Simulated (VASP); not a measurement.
# Band-edge properties of CuCl (R3m), part 4 of 9

Wanted: where the band edges of CuCl lie, how heavy the carriers are and how strain moves the gap. The start is a computed cell from the Materials Project.

VASP 6.6.1, plane waves and PAW; the level of theory is named at each step.

So far, least gap on mesh and path (eV): step 3 (bands on a dense mesh, LDA) 0.439; step 5 (bands with spin-orbit coupling, LDA, spin-orbit coupling) 0.383.

**7. Dielectric tensor, Born charges and zone-centre modes**

This step: LDA; plane waves and PAW (Cu, Cl) (VASP 6.6.1).

Perturbation theory gives the screening, the Born charges and the zone-centre modes; it wants a tight threshold.

The input, INCAR:

```
SYSTEM = CuCl
PREC = Accurate
ENCUT = 400
EDIFF = 1E-08
NELM = 100
ISMEAR = 0
SIGMA = 0.02
LREAL = .FALSE.
ALGO = Normal
GGA = CA
NBANDS = 15
LASPH = .TRUE.
LORBIT = 11
LWAVE = .FALSE.
LCHARG = .FALSE.
KPAR = 4
IBRION = 8
LEPSILON = .TRUE.
```

The input, POSCAR:

```
CuCl
1.0
    1.9171590450      1.1068722900      3.0685600000
   -1.9171590450      1.1068722900      3.0685600000
    0.0000000000     -2.2137445810      3.0685600000
Cu Cl
1 1
Direct
    0.9896649830      0.9896649830      0.9896649830
    0.2433350170      0.2433350170      0.2433350170
```

The input, KPOINTS:

```
Automatic mesh
0
Gamma
12 12 12
0 0 0
```

PAW data sets: Cu and Cl (LDA family, release 64).

Command:

```
mpirun -np 4 vasp_std
```

Output:

```text
[... set-up lines as in an earlier step ...]
 entering main loop
       N       E                     dE             d eps       ncg     rms          rms(c)
DAV:   1     0.102650277740E+03    0.10265E+03   -0.72596E+03  5700   0.124E+03
DAV:   2    -0.258826580703E-01   -0.10268E+03   -0.94045E+02  6132   0.247E+02
DAV:   3    -0.776491772743E+01   -0.77390E+01   -0.76254E+01  7423   0.740E+01
DAV:   4    -0.796310196427E+01   -0.19818E+00   -0.19802E+00  6777   0.117E+01
DAV:   5    -0.797139606037E+01   -0.82941E-02   -0.82932E-02  8207   0.262E+00    0.569E+00
DAV:   6    -0.784371630695E+01    0.12768E+00   -0.19120E+00  6405   0.390E+01    0.342E+00
DAV:   7    -0.774119968243E+01    0.10252E+00   -0.55876E-01  6363   0.217E+01    0.185E+00
DAV:   8    -0.773626521226E+01    0.49345E-02   -0.14250E-02  7790   0.113E+00    0.572E-01
DAV:   9    -0.773489539269E+01    0.13698E-02   -0.37334E-03  7508   0.181E+00    0.438E-02
DAV:  10    -0.773492680710E+01   -0.31414E-04   -0.44200E-04  8692   0.292E-01    0.196E-02
DAV:  11    -0.773493294629E+01   -0.61392E-05   -0.26912E-05  9121   0.679E-02    0.103E-02
DAV:  12    -0.773493113606E+01    0.18102E-05   -0.33588E-06  8834   0.223E-02    0.560E-03
DAV:  13    -0.773493096535E+01    0.17071E-06   -0.92065E-07  9037   0.218E-02    0.138E-03
DAV:  14    -0.773493097271E+01   -0.73526E-08   -0.11623E-07  8257   0.614E-03    0.578E-04
DAV:  15    -0.773493097029E+01    0.24188E-08   -0.71934E-09  4361   0.230E-03
   1 F= -.77349310E+01 E0= -.77349310E+01  d E =-.133185E-31
 Linear response reoptimize wavefunctions to high precision
DAV:   1    -0.773493097038E+01   -0.92314E-10   -0.43230E-09  7288   0.654E-04
DAV:   2    -0.773493097040E+01   -0.22283E-10   -0.24207E-10  3983   0.146E-04
 Linear response G [H, r] |phi>, progress :
  Direction:   1
       N       E                     dE             d eps       ncg     rms
RMM:   1    -0.506357127656E+02   -0.50636E+02    0.28443E+00  8268   0.238E+02
RMM:   2    -0.520482458864E+02   -0.14125E+01   -0.14090E+01  9512   0.506E+01
RMM:   3    -0.536341141568E+02   -0.15859E+01   -0.58531E+00 10269   0.173E+01
[... 11 lines left out ...]
RMM:  15    -0.537715683963E+02    0.22859E-05   -0.26118E-05  6938   0.969E-04
RMM:  16    -0.537715674589E+02    0.93736E-06   -0.16748E-05  6313   0.962E-04
RMM:  17    -0.537715671841E+02    0.27479E-06   -0.14007E-05  6123   0.964E-04
 Linear response G [H, r] |phi>, progress :
  Direction:   2
       N       E                     dE             d eps       ncg     rms
RMM:   1    -0.529185033276E+02   -0.52919E+02   -0.29882E+00  8072   0.237E+02
RMM:   2    -0.532608963648E+02   -0.34239E+00   -0.12026E+01  9544   0.522E+01
RMM:   3    -0.551140766409E+02   -0.18532E+01   -0.66991E+00 10347   0.189E+01
[... 6 lines left out ...]
RMM:  10    -0.552685984848E+02    0.10994E-05    0.76580E-05 10562   0.564E-03
RMM:  11    -0.552685965453E+02    0.19395E-05    0.96742E-05 10377   0.248E-03
RMM:  12    -0.552685971572E+02   -0.61188E-06    0.90746E-05  9773   0.144E-03
RMM:  13    -0.552685970879E+02    0.69334E-07    0.91462E-05  9024   0.109E-03
RMM:  14    -0.552685968379E+02    0.25000E-06    0.93978E-05  8043   0.969E-04
RMM:  15    -0.552686002714E+02   -0.34335E-05    0.59647E-05  6870   0.959E-04
RMM:  16    -0.552686032393E+02   -0.29679E-05    0.29971E-05  6285   0.951E-04
RMM:  17    -0.552686042984E+02   -0.10592E-05    0.19373E-05  6018   0.952E-04
 Linear response G [H, r] |phi>, progress :
  Direction:   3
       N       E                     dE             d eps       ncg     rms
RMM:   1    -0.518842664095E+02   -0.51884E+02   -0.78076E-01  8117   0.237E+02
RMM:   2    -0.528313781387E+02   -0.94711E+00   -0.14540E+01  9546   0.506E+01
RMM:   3    -0.544105569575E+02   -0.15792E+01   -0.57761E+00 10199   0.172E+01
RMM:   4    -0.545450907965E+02   -0.13453E+00   -0.35048E-01  9967   0.434E+00
RMM:   5    -0.545542309422E+02   -0.91401E-02   -0.29768E-02 10255   0.118E+00
RMM:   6    -0.545549919882E+02   -0.76105E-03   -0.31273E-03 10105   0.366E-01
RMM:   7    -0.545550773076E+02   -0.85319E-04   -0.37342E-04 10217   0.116E-01
RMM:   8    -0.545550794709E+02   -0.21633E-05   -0.43464E-05 10278   0.391E-02
RMM:   9    -0.545550800425E+02   -0.57165E-06   -0.78156E-06 10323   0.133E-02
RMM:  10    -0.545550799781E+02    0.64465E-07   -0.18939E-06 10424   0.506E-03
RMM:  11    -0.545550798891E+02    0.88954E-07   -0.35744E-07 10236   0.219E-03
RMM:  12    -0.545550799062E+02   -0.17117E-07   -0.42498E-07  9555   0.125E-03
RMM:  13    -0.545550798980E+02    0.82649E-08   -0.32376E-07  8928   0.882E-04
RMM:  14    -0.545550799006E+02   -0.26813E-08   -0.33594E-07  7740   0.805E-04
RMM:  15    -0.545550799031E+02   -0.25017E-08   -0.35543E-07  6649   0.769E-04
RMM:  16    -0.545550799207E+02   -0.17595E-07   -0.53143E-07  6122   0.768E-04
RMM:  17    -0.545550799019E+02    0.18816E-07   -0.34077E-07  5913   0.765E-04
 Linear response to external field (no local field effect), progress :
  Direction:   1
       N       E                     dE             d eps       ncg     rms          rms(c)
RMM:   1    -0.214842075683E+00   -0.21484E+00   -0.18021E-01  7379   0.184E+01
RMM:   2    -0.528155395182E+00   -0.31331E+00    0.14703E-01  9497   0.278E+00
RMM:   3    -0.555669522732E+00   -0.27514E-01   -0.52368E-03 10114   0.107E+00
[...]
change of polarisation eV/A/(eV/A) component  2 :    -0.106     1.110     0.000
 dielectric tensor                  component  2 :    -0.492     6.141     0.000
 Linear response to external field, progress :
  Direction:   3
       N       E                     dE             d eps       ncg     rms          rms(c)
RMM:   1    -0.220608768100E+00   -0.22061E+00   -0.17055E-01  7308   0.191E+01
RMM:   2    -0.519686821000E+00   -0.29908E+00    0.16051E-01  9634   0.284E+00    0.989E-01
RMM:   3    -0.523565785418E+00   -0.38790E-02   -0.94078E-03  9296   0.139E+00    0.543E-01
RMM:   4    -0.528760639657E+00   -0.51949E-02   -0.20886E-02  9630   0.102E+00    0.144E-01
RMM:   5    -0.530371085694E+00   -0.16104E-02    0.57123E-05  8881   0.441E-01    0.628E-02
RMM:   6    -0.532508662900E+00   -0.21376E-02   -0.41927E-04  8992   0.246E-01    0.244E-02
RMM:   7    -0.532666369817E+00   -0.15771E-03   -0.23611E-04  9942   0.107E-01    0.111E-02
RMM:   8    -0.532825597794E+00   -0.15923E-03   -0.20866E-05 10393   0.347E-02    0.208E-03
RMM:   9    -0.532843567936E+00   -0.17970E-04   -0.34742E-06 10005   0.941E-03    0.108E-03
RMM:  10    -0.532847369435E+00   -0.38015E-05    0.32094E-08 10402   0.385E-03    0.201E-04
RMM:  11    -0.532843908875E+00    0.34606E-05   -0.46602E-07 10248   0.130E-03    0.119E-04
RMM:  12    -0.532844353371E+00   -0.44450E-06    0.75794E-08  9893   0.485E-04    0.469E-05
RMM:  13    -0.532844475255E+00   -0.12188E-06   -0.55215E-08  9395   0.205E-04    0.756E-06
 change of polarisation eV/A/(eV/A) component  3 :    -0.049    -0.230     1.030
 dielectric tensor                  component  3 :    -0.229    -1.065     5.772
 Linear response DOF=           4
 Linear response progress:
  Degree of freedom:   1/  4
       N       E                     dE             d eps       ncg     rms          rms(c)
RMM:   1    -0.247278020957E+00   -0.24728E+00   -0.15522E-01 35632   0.660E+00
RMM:   2    -0.247258712781E+00    0.19308E-04   -0.90848E-03 37583   0.110E+00    0.597E-02
RMM:   3    -0.247603103646E+00   -0.34439E-03   -0.12340E-03 42481   0.269E-01    0.370E-02
RMM:   4    -0.247768797675E+00   -0.16569E-03   -0.61163E-05 45238   0.608E-02    0.108E-02
RMM:   5    -0.247845487582E+00   -0.76690E-04   -0.61136E-06 45135   0.193E-02    0.133E-03
RMM:   6    -0.247847117855E+00   -0.16303E-05   -0.55671E-07 44950   0.530E-03    0.100E-03
RMM:   7    -0.247847492589E+00   -0.37473E-06   -0.77351E-08 44805   0.208E-03    0.203E-04
RMM:   8    -0.247848046037E+00   -0.55345E-06   -0.40223E-08 45380   0.686E-04    0.101E-04
RMM:   9    -0.247847798642E+00    0.24739E-06   -0.38926E-09 45841   0.260E-04    0.142E-05
RMM:  10    -0.247847761032E+00    0.37610E-07   -0.22637E-09 44765   0.114E-04    0.790E-06
RMM:  11    -0.247847736016E+00    0.25016E-07   -0.15322E-09 46468   0.610E-05    0.388E-06
RMM:  12    -0.247847732279E+00    0.37373E-08   -0.26299E-09 46020   0.421E-05    0.787E-07
 first order change of Fermi-energy   0.49400E-04
 force on displaced ion       1 direction 1 :  -1.380  -0.004   0.000
 Born effective charge ion    1 direction 1 :   1.187  -0.001  -0.000
 Linear response progress:
  Degree of freedom:   2/  4
       N       E                     dE             d eps       ncg     rms          rms(c)
RMM:   1    -0.247146593082E+00   -0.24715E+00   -0.15437E-01  7768   0.655E+00
RMM:   2    -0.247155107678E+00   -0.85146E-05   -0.89968E-03  8143   0.109E+00    0.572E-02
RMM:   3    -0.247483124089E+00   -0.32802E-03   -0.12270E-03  9282   0.268E-01    0.366E-02
RMM:   4    -0.247630513248E+00   -0.14739E-03   -0.57603E-05  9682   0.628E-02    0.126E-02
RMM:   5    -0.247715829367E+00   -0.85316E-04   -0.68359E-06  8921   0.299E-02    0.259E-03
RMM:   6    -0.247718095528E+00   -0.22662E-05   -0.26182E-06  9222   0.162E-02    0.127E-03
RMM:   7    -0.247717296446E+00    0.79908E-06   -0.66138E-07  9794   0.480E-03    0.101E-03
RMM:   8    -0.247715480284E+00    0.18162E-05   -0.76823E-08  9419   0.201E-03    0.272E-04
RMM:   9    -0.247715583512E+00   -0.10323E-06   -0.49981E-09  9670   0.778E-04    0.135E-04
RMM:  10    -0.247716213052E+00   -0.62954E-06   -0.12903E-09  9785   0.298E-04    0.377E-05
RMM:  11    -0.247716136144E+00    0.76908E-07   -0.13442E-09  9574   0.118E-04    0.201E-05
RMM:  12    -0.247716048211E+00    0.87933E-07   -0.93787E-10  9975   0.684E-05    0.790E-06
RMM:  13    -0.247716033342E+00    0.14869E-07   -0.93752E-10  9975   0.402E-05    0.404E-06
RMM:  14    -0.247716013804E+00    0.19538E-07   -0.77679E-10 10117   0.320E-05    0.936E-07
RMM:  15    -0.247716007597E+00    0.62070E-08   -0.81115E-10  9845   0.295E-05    0.959E-07
 first order change of Fermi-energy  -0.35792E+00
 force on displaced ion       1 direction 3 :   0.000   0.000  -1.386
 Born effective charge ion    1 direction 3 :   0.000  -0.000   1.128
 Linear response progress:
  Degree of freedom:   3/  4
       N       E                     dE             d eps       ncg     rms          rms(c)
RMM:   1    -0.189716735333E+00   -0.18972E+00    0.14351E-02 65867   0.345E+00
RMM:   2    -0.183951774630E+00    0.57650E-02   -0.77094E-03 41320   0.106E+00    0.115E-01
RMM:   3    -0.184404357651E+00   -0.45258E-03   -0.25722E-03 45527   0.376E-01    0.457E-02
RMM:   4    -0.184678515524E+00   -0.27416E-03   -0.14446E-04 47437   0.101E-01    0.177E-02
RMM:   5    -0.184840930112E+00   -0.16241E-03   -0.17231E-05 46012   0.330E-02    0.823E-03
RMM:   6    -0.184821940509E+00    0.18990E-04   -0.22167E-06 47328   0.972E-03    0.259E-03
RMM:   7    -0.184828645895E+00   -0.67054E-05   -0.25328E-07 47416   0.317E-03    0.847E-04
RMM:   8    -0.184832535675E+00   -0.38898E-05   -0.37403E-08 46307   0.113E-03    0.309E-04
RMM:   9    -0.184834555512E+00   -0.20198E-05   -0.12013E-08 43714   0.552E-04    0.641E-05
RMM:  10    -0.184834768130E+00   -0.21262E-06   -0.67021E-09 47812   0.239E-04    0.117E-04
RMM:  11    -0.184833753514E+00    0.10146E-05   -0.82280E-10 46449   0.164E-04    0.486E-05
RMM:  12    -0.184833924411E+00   -0.17090E-06   -0.13851E-09 47531   0.648E-05    0.302E-05
RMM:  13    -0.184833944959E+00   -0.20548E-07   -0.30795E-10 49781   0.367E-05    0.834E-06
RMM:  14    -0.184833954334E+00   -0.93751E-08   -0.86137E-10 49096   0.277E-05    0.343E-06
 first order change of Fermi-energy  -0.13486E-03
 force on displaced ion       2 direction 1 :  -1.354  -0.008   0.001
 Born effective charge ion    2 direction 1 :  -1.191   0.001   0.000
 Linear response progress:
  Degree of freedom:   4/  4
       N       E                     dE             d eps       ncg     rms          rms(c)
RMM:   1    -0.188727155944E+00   -0.18873E+00    0.15142E-02 14084   0.343E+00
RMM:   2    -0.183320153869E+00    0.54070E-02   -0.74825E-03  9001   0.106E+00    0.115E-01
RMM:   3    -0.183773039989E+00   -0.45289E-03   -0.25667E-03  9911   0.374E-01    0.436E-02
RMM:   4    -0.184036021116E+00   -0.26298E-03   -0.14036E-04 10229   0.102E-01    0.183E-02
RMM:   5    -0.184207462609E+00   -0.17144E-03   -0.15498E-05  9231   0.396E-02    0.829E-03
RMM:   6    -0.184205846459E+00    0.16161E-05   -0.28013E-06  9208   0.215E-02    0.635E-03
RMM:   7    -0.184194340547E+00    0.11506E-04   -0.12553E-06 10129   0.909E-03    0.881E-04
RMM:   8    -0.184198163033E+00   -0.38225E-05   -0.10622E-07 10107   0.230E-03    0.503E-04
RMM:   9    -0.184202665025E+00   -0.45020E-05   -0.46173E-10  9657   0.910E-04    0.846E-05
RMM:  10    -0.184202934933E+00   -0.26991E-06    0.10400E-09 10349   0.362E-04    0.573E-05
RMM:  11    -0.184202235804E+00    0.69913E-06   -0.14873E-09  9925   0.156E-04    0.147E-05
RMM:  12    -0.184202366998E+00   -0.13119E-06    0.10979E-10 10355   0.674E-05    0.682E-06
RMM:  13    -0.184202426884E+00   -0.59886E-07   -0.47212E-11 10414   0.412E-05    0.155E-06
RMM:  14    -0.184202420570E+00    0.63132E-08   -0.17940E-10 10713   0.317E-05    0.196E-07
 first order change of Fermi-energy   0.35727E+00
 force on displaced ion       2 direction 3 :   0.000   0.000  -1.378
 Born effective charge ion    2 direction 3 :   0.000   0.000  -1.132
 Born effective charges drift removed
 Linear response finished
```

Run time: 36 min. Hardware: 4 MPI ranks of AMD EPYC 7R43, shared host; peak memory 3.1 GiB; 2.4 h of CPU time.

Parts of OUTCAR (step 7):

```text
   k-points           NKPTS =    189   k-points in BZ     NKDIM =    189   number of bands    NBANDS=     15

   NELECT =      18.0000    total number of electrons

  Total       -1.5227689     -1.5227689     -1.2896331      0.0000000      0.0000000      0.0000000
  in kB      -62.4457722    -62.4457721    -52.8853316      0.0000000      0.0000000      0.0000000
  external PRESSURE =     -59.2589586 kB  Pullay stress =       0.0000000 kB

 POSITION                                       TOTAL-FORCE (eV/Angst)
 -----------------------------------------------------------------------------------
      0.00000     -0.00000      9.11054         0.000000     -0.000000      0.000986
      0.00000     -0.00000      2.24006         0.000000      0.000000     -0.000986
 -----------------------------------------------------------------------------------
    total drift:                               -0.000000      0.000000     -0.000469

 MACROSCOPIC STATIC DIELECTRIC TENSOR (including local field effects in DFT)
 ------------------------------------------------------
           6.141363     0.000000     0.000000
           0.000000     6.141363    -0.000000
           0.000000    -0.000000     5.772280
 ------------------------------------------------------

 PIEZOELECTRIC TENSOR (including local field effects)  for field in x, y, z        (C/m^2)
          XX          YY          ZZ          XY          YZ          ZX
  --------------------------------------------------------------------------------
  x    -0.00000     0.00000    -0.00000     0.32337     0.00000     0.20686
  y     0.32337    -0.32337     0.00000     0.00000     0.20686     0.00000
  z     0.22057     0.22057    -0.47034     0.00000     0.00000    -0.00000

 BORN EFFECTIVE CHARGES (including local field effects) (in |e|, cummulative output)
 ---------------------------------------------------------------------------------
 ion    1
    1     1.18828     0.00000     0.00000
    2     0.00000     1.18828    -0.00000
    3     0.00000    -0.00000     1.13516
 ion    2
    1    -1.18828     0.00000     0.00000
    2     0.00000    -1.18828     0.00000
    3     0.00000     0.00000    -1.13516

 Eigenvectors and eigenvalues of the dynamical matrix
 ----------------------------------------------------

   1 f  =    3.851096 THz    24.197149 2PiTHz  128.458730 cm-1    15.926846 meV
             X         Y         Z           dx          dy          dz
      0.000000 -0.000000  9.110539     0.000000    0.000000   -0.599477
      0.000000 -0.000000  2.240064    -0.000000   -0.000000    0.800392

   2 f  =    3.821361 THz    24.010320 2PiTHz  127.466888 cm-1    15.803873 meV
             X         Y         Z           dx          dy          dz
      0.000000 -0.000000  9.110539    -0.602417   -0.000000   -0.000000
      0.000000 -0.000000  2.240064     0.798182    0.000000    0.000000

   3 f  =    3.821361 THz    24.010320 2PiTHz  127.466888 cm-1    15.803873 meV
             X         Y         Z           dx          dy          dz
      0.000000 -0.000000  9.110539    -0.000000    0.602417    0.000000
      0.000000 -0.000000  2.240064     0.000000   -0.798182   -0.000000

   4 f/i=    0.005051 THz     0.031735 2PiTHz    0.168475 cm-1     0.020888 meV
             X         Y         Z           dx          dy          dz
      0.000000 -0.000000  9.110539    -0.000000    0.000000    0.800392
      0.000000 -0.000000  2.240064    -0.000000    0.000000    0.599477

   5 f/i=    0.019067 THz     0.119804 2PiTHz    0.636022 cm-1     0.078857 meV
             X         Y         Z           dx          dy          dz
      0.000000 -0.000000  9.110539    -0.001022    0.798181   -0.000000
      0.000000 -0.000000  2.240064    -0.000771    0.602417   -0.000000

   6 f/i=    0.019067 THz     0.119804 2PiTHz    0.636022 cm-1     0.078857 meV
             X         Y         Z           dx          dy          dz
      0.000000 -0.000000  9.110539     0.798181    0.001022   -0.000000
      0.000000 -0.000000  2.240064     0.602417    0.000771   -0.000000

 MACROSCOPIC STATIC DIELECTRIC TENSOR IONIC CONTRIBUTION
 ------------------------------------------------------
           4.795387    -0.000000     0.000000
          -0.000000     4.795387    -0.000000
           0.000000    -0.000000     4.318414
 ------------------------------------------------------

 ELASTIC MODULI CONTR FROM IONIC RELAXATION (kBar)
 Direction    XX          YY          ZZ          XY          YZ          ZX
 --------------------------------------------------------------------------------
 XX        -106.3071     56.3315     64.1855      0.0000    -61.2795      0.0000
 YY          56.3315   -106.3071     64.1855     -0.0000     61.2795     -0.0000
 ZZ          64.1855     64.1855   -164.8713      0.0000      0.0000      0.0000
 XY           0.0000     -0.0000      0.0000    -81.3193      0.0000    -53.1409
 YZ         -61.2795     61.2795      0.0000      0.0000    -46.1782      0.0000
 ZX           0.0000     -0.0000      0.0000    -53.1409      0.0000    -34.7268
 --------------------------------------------------------------------------------

 PIEZOELECTRIC TENSOR IONIC CONTR  for field in x, y, z        (C/m^2)
          XX          YY          ZZ          XY          YZ          ZX
  --------------------------------------------------------------------------------
  x     0.00000    -0.00000     0.00000    -0.58760     0.00000    -0.38399
  y    -0.58760     0.58760    -0.00000     0.00000    -0.44279     0.00000
  z    -0.30910    -0.30910     0.79398    -0.00000    -0.00000    -0.00000

[... 7 parts as in an earlier step ...]

[... 3 further parts left out ...]
```

Energies printed during the response cycles are not total energies of the cell. With a direct gap this small, the dielectric response converges slowly with the mesh, so tensor and charges are uncertain; a mesh that holds the point of the least gap tends to give too large a tensor.

Numbers from this step:

```
bands                          : 15
irreducible k-points           : 189
pressure of the cell           : -5.926 GPa
largest force of the cell      : 9.86e-4 eV/Å
gap on the k-mesh              : 0.4391 eV
least direct gap on the k-mesh : 0.4391 eV
```

Electronic dielectric tensor with local fields:

```
6.14 0.00 0.00
0.00 6.14 0.00
0.00 0.00 5.77
```

Ionic part of the static dielectric tensor:

```
4.80 0.00 0.00
0.00 4.80 0.00
0.00 0.00 4.32
```

**Rerun: too coarse a k mesh for the dielectric tensor**

The dielectric tensor of the phonon run in step 7 comes from a 12×12×12 mesh. It converges far more slowly with the k mesh than the energy does, because the transitions with the least energy weigh most and often lie in a small part of the zone. VASP doesn't warn of that, so only denser meshes can show it.

The rerun has a denser mesh (without the modes, to save time). Changes to INCAR:

```diff
-KPAR = 4
+KPAR = 1
-IBRION = 8
```

KPOINTS:

```
Automatic mesh
0
Gamma
24 24 24
0 0 0
```

VASP rounds the bands to 16 for these ranks. The runs of the test:

| run | k mesh | ε∞ xx | ε∞ zz | Born charge xx of the first Cu (e) | Born charge xx of the first Cl (e) | wall time |
| --- | --- | --- | --- | --- | --- | --- |
| first run | 12×12×12 | 6.141 | 5.772 | 1.188 | -1.188 | 36 min |
| the same again | 12×12×12 | 6.141 | 5.772 | 1.188 | -1.188 | 12 min |
| test | 18×18×18 | 5.833 | 5.555 | 1.172 | -1.172 | 5.5 min |
| rerun | 24×24×24 | 5.792 | 5.528 | 1.170 | -1.170 | 18 min |

The last two rows agree within 0.042 in ε∞ and 0.002 e, so these results are converged in this setting to about that. The first run was on 4 MPI ranks of AMD EPYC 7R43 (Zen 3), shared host. The new runs used another build of VASP 6.6.1, on 16 MPI ranks of AMD EPYC (Zen 3) in a virtual machine, shared host.

ε∞ xx goes from 6.141 to 5.792 (-5.7 %) and ε∞ zz goes from 5.772 to 5.528 (-4.2 %). The new values replace the first ones. The other numbers above are still those of the first settings.

(Part 4 of 9 ends here.)

[Lines on the potential files, build, host, timing and source positions are cut from VASP's logs without a mark.]

[Logs are printed without paths, hosts, clocks, repeated set-up lines and the standing remarks that a program may print on its own settings, such as how far it seeks lower states.]

[Hosts, paths, dates, database ids (printed as entryN), source tags and the programs' standing remarks are cut or masked in the printed files.]

[In band tables of VASP the shares of atoms and orbitals are scaled to a sum of 1 inside the atoms' spheres.]

[Gaps and slopes under strain along one axis are those of the sampled path and mesh points; where strain splits equal valleys, another of them can be the edge.]
